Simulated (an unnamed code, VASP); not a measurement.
One calculation of SbS3, two programs

File INCAR:

```
SYSTEM = SbS3
  ALGO = Normal
  EDIFF = 1E-6
  EDIFFG = -0.04
  ENCUT = 600
  GGA = PE
  IBRION = 2
  ISIF = 3
  ISMEAR = 0
  LASPH = .True.
  LCHARG = .False.
  LREAL = .False.
  LWAVE = .False.
  NELM = 60
  NSW = 90
  PREC = Accurate
  SIGMA = 0.1
```

Contents of KPOINTS:

```
k-points
0
Gamma
  4 4 4
  0 0 0
```

File POSCAR:

```
SbS3
1.0
   -2.9501677400      2.9501677400      2.9501677400
    2.9501677400     -2.9501677400      2.9501677400
    2.9501677400      2.9501677400     -2.9501677400
Sb S
1 3
Direct
    0.0000000000      0.0000000000      0.0000000000
    0.0000000000      0.5000000000      0.5000000000
    0.5000000000      0.0000000000      0.5000000000
    0.5000000000      0.5000000000      0.0000000000
```

Input for the unnamed code:

```yaml
crystal:
  lattice:
    - [-2.95016774, 2.95016774, 2.95016774]
    - [2.95016774, -2.95016774, 2.95016774]
    - [2.95016774, 2.95016774, -2.95016774]
  atoms:
    - { symbol: Sb, position: [0.0, 0.0, 0.0] }
    - { symbol: S, position: [0.0, 0.5, 0.5] }
    - { symbol: S, position: [0.5, 0.0, 0.5] }
    - { symbol: S, position: [0.5, 0.5, 0.0] }
basis:
  ecutwfc: 420
kpoints:
  mp_grid: { grid: [4, 4, 4] }
hamiltonian:
  xc: pbe
scf:
  occupations: { method: gaussian, width: 0.1 }
  lower_state_search: "off"
output:
  forces: true
  stress: true
  eigenvalues: true
relax:
  adjacent_minimum: "off"
  f_tol: 0.04
  max_steps: 70
  cell: { stress_tol: 0.4 }
```

Change from the starting cell: species swapped into the Sb3Au type (Im-3m, No. 229).

Alike in both runs: task relaxation of cell and atoms; functional PBE; k mesh 4 × 4 × 4; occupations gaussian, width 0.1 eV; no spin polarisation.

|  | VASP | unnamed code |
| --- | --- | --- |
| version | VASP 6.6.1 | unnamed code |
| potentials or method | VASP PAW PBE potentials, release 64 (Sb, S) | scalar-relativistic, plane waves, PAW |
| plane-wave cutoff (eV) | 600 | 420 |
| valence electrons in the cell | 23 | 33 |

The unnamed code gave:

| Property | Result |
| --- | --- |
| gap on the k mesh at the Fermi level, each at its own relaxed structure (eV) | none |
| relaxed volume (Å³/atom) | 21.26 |
| relaxed cell length with the largest relative difference (Å) | 4.798 |
| energy change over the relaxation (meV/atom) | -139 |

Question: Estimate VASP's values.

Answer: gap on the k mesh at the Fermi level, each at its own relaxed structure (eV): none; relaxed volume (Å³/atom): 21.13; relaxed cell length with the largest relative difference (Å): 4.788; energy change over the relaxation (meV/atom): -147.

A gap of «none» marks a metal or a gap that the smearing closes. The two sets of potentials don't hold the same shells in valence.

Caveats: the k mesh is coarse (spacing up to 0.38 Å⁻¹), so the values aren't converged; the volume moved by over 15 % (VASP); the bands computed are all filled at some k points, so no gap is given. Spin-orbit coupling is left out, which matters for the levels of Sb.

Run times:

- unnamed code: 13 s of wall time on 1 thread of an Intel Xeon at 2.5 GHz (Skylake/Cascade Lake), started by `dft run input.yaml --threads 1 --pin off --max-ram 2560MiB --backend cpu --events-out ev --progress --plain --runs-dir out`.

Each time is that of a single run on a host shared with other jobs, which can slow it. The unnamed code's time covers its whole relaxation, of 5 steps. The unnamed code was a development build. These times show the scale of the cost.

A second look at the settings:

The output of the VASP run above holds a warning:

```
Your highest band is occupied at some k-points! Unless you are
performing a calculation for an insulator or semiconductor, without
unoccupied bands, you have included TOO FEW BANDS!! Please increase
the parameter NBANDS in file INCAR to ensure that the highest band
is unoccupied at all k-points. It is always recommended to include
a few unoccupied bands to accelerate the convergence of
molecular-dynamics runs (even for insulators or semiconductors),
since the presence of unoccupied bands improves wavefunction
prediction and helps to suppress 'band-crossings'.
```

With 15 bands the highest one wasn't always empty. A run without an empty band can't tell whether further states should be occupied, and if they should, its results are off.

The run was repeated with this line in the INCAR, all else as before:

```
NBANDS = 21
```

The warning no longer appears.

|  | first run | second run |
| --- | --- | --- |
| relaxed volume per atom (Å³) | 21.13 | 21.17 |
| relaxed length of the first cell vector (Å) | 4.788 | 4.792 |

Here the values hardly move, which could only be known by checking.

Both runs used VASP 6.6.1, the later one in a build with local bug fixes.
